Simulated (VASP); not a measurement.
The system is HfZrSe3.

```
CELL_PARAMETERS angstrom
3.33935 1.92797 3.21550
-3.33935 1.92797 3.21550
0.00000 -3.85595 3.21550
ATOMIC_POSITIONS crystal
Zr 0.00000 0.00000 0.00000
Hf 0.50000 0.50000 0.50000
Se 0.50000 0.50000 0.00000
Se 0.00000 0.50000 0.50000
Se 0.50000 0.00000 0.50000
```

The cell was built by a generator and needn't be a form met in nature.

| Item | Value |
| --- | --- |
| Program | VASP 6.6.1 |
| Task | relaxation of cell and atoms |
| Functional | PBE |
| Potentials or basis | VASP PAW PBE potentials, release 64 (Zr_sv, Hf_pv, Se) |
| Cutoff | 520 eV |
| k mesh | 3 × 3 × 3 |
| Occupations | gaussian, width 0.15 eV |
| Spin | no spin polarisation |

At the start: pressure 3.8 GPa; volume 24.84 Å³/atom.

Problem. Where does the relaxation end?

Solution. Over 7 steps the energy falls by 33.5 meV/atom and the volume is 26.08 Å³/atom (+5.0 %); space group Pm-3m (No. 221, to 0.05 Å).

The path:
| step | energy change (eV) | largest force (eV/Å) | pressure (GPa) | volume (Å³) |
| --- | --- | --- | --- | --- |
| 1 | 0.0000 | 0.0000 | 3.77 | 124.21 |
| 2 | -0.0534 | 0.0000 | -2.45 | 134.99 |
| 3 | -0.0819 | 0.0000 | -0.30 | 130.86 |
| 4 | -0.1044 | 0.0000 | -0.30 | 130.91 |
| 5 | -0.1497 | 0.0000 | -0.06 | 130.86 |
| 6 | -0.1616 | 0.0000 | 0.61 | 129.87 |
| 7 | -0.1675 | 0.0000 | 0.34 | 130.39 |

Final structure:
```cif
data_structure
_symmetry_space_group_name_H-M 'P 1'
_symmetry_Int_Tables_number 1
_cell_length_a 5.0708
_cell_length_b 5.0708
_cell_length_c 5.0708
_cell_angle_alpha 89.844
_cell_angle_beta 89.844
_cell_angle_gamma 89.844
_cell_volume 130.39
loop_
_atom_site_label
_atom_site_type_symbol
_atom_site_fract_x
_atom_site_fract_y
_atom_site_fract_z
_atom_site_occupancy
Zr1 Zr 0.00000 0.00000 0.00000 1
Hf1 Hf 0.50000 0.50000 0.50000 1
Se1 Se 0.50000 0.50000 0.00000 1
Se2 Se 0.00000 0.50000 0.50000 1
Se3 Se 0.50000 0.00000 0.50000 1
```

Caveat: the k mesh is coarse (spacing up to 0.42 Å⁻¹), so the values aren't converged.

Time and hardware: the PBE cell relaxation behind this (5 atoms in its input) took 54 s (wall time) on 2 MPI ranks of Intel Xeon Platinum 8488C (Sapphire Rapids). Command: `mpirun -np 2 vasp_std > vasp.out`. The host was shared, so the time is rough.

Checking the settings:

The output of the VASP run above holds a warning:

```
Your highest band is occupied at some k-points! Unless you are
performing a calculation for an insulator or semiconductor, without
unoccupied bands, you have included TOO FEW BANDS!! Please increase
the parameter NBANDS in file INCAR to ensure that the highest band
is unoccupied at all k-points. It is always recommended to include
a few unoccupied bands to accelerate the convergence of
molecular-dynamics runs (even for insulators or semiconductors),
since the presence of unoccupied bands improves wavefunction
prediction and helps to suppress 'band-crossings'.
```

With 24 bands the highest one wasn't always empty. A run without an empty band can't tell whether further states should be occupied, and if they should, its results are off.

So the calculation was run again with this line in the INCAR, all else as before:

```
NBANDS = 34
```

The warning no longer appears.

|  | first run | second run |
| --- | --- | --- |
| energy per atom, σ → 0 (eV) | -6.0742 | -6.0808 |
| relaxed volume per atom (Å³) | 26.08 | 26.07 |
| relaxed length of the first cell vector (Å) | 5.071 | 5.071 |

With the change the energy per atom falls by 0.0066 eV. As far as this setting goes, the second run's values are the better ones. The other settings and the input cell are as before, and weren't tested.

Both runs used VASP 6.6.1, the later one in a build with local bug fixes that don't change this comparison. The second took 60 s on one core of an Intel Xeon 6975P-C, on a shared host.
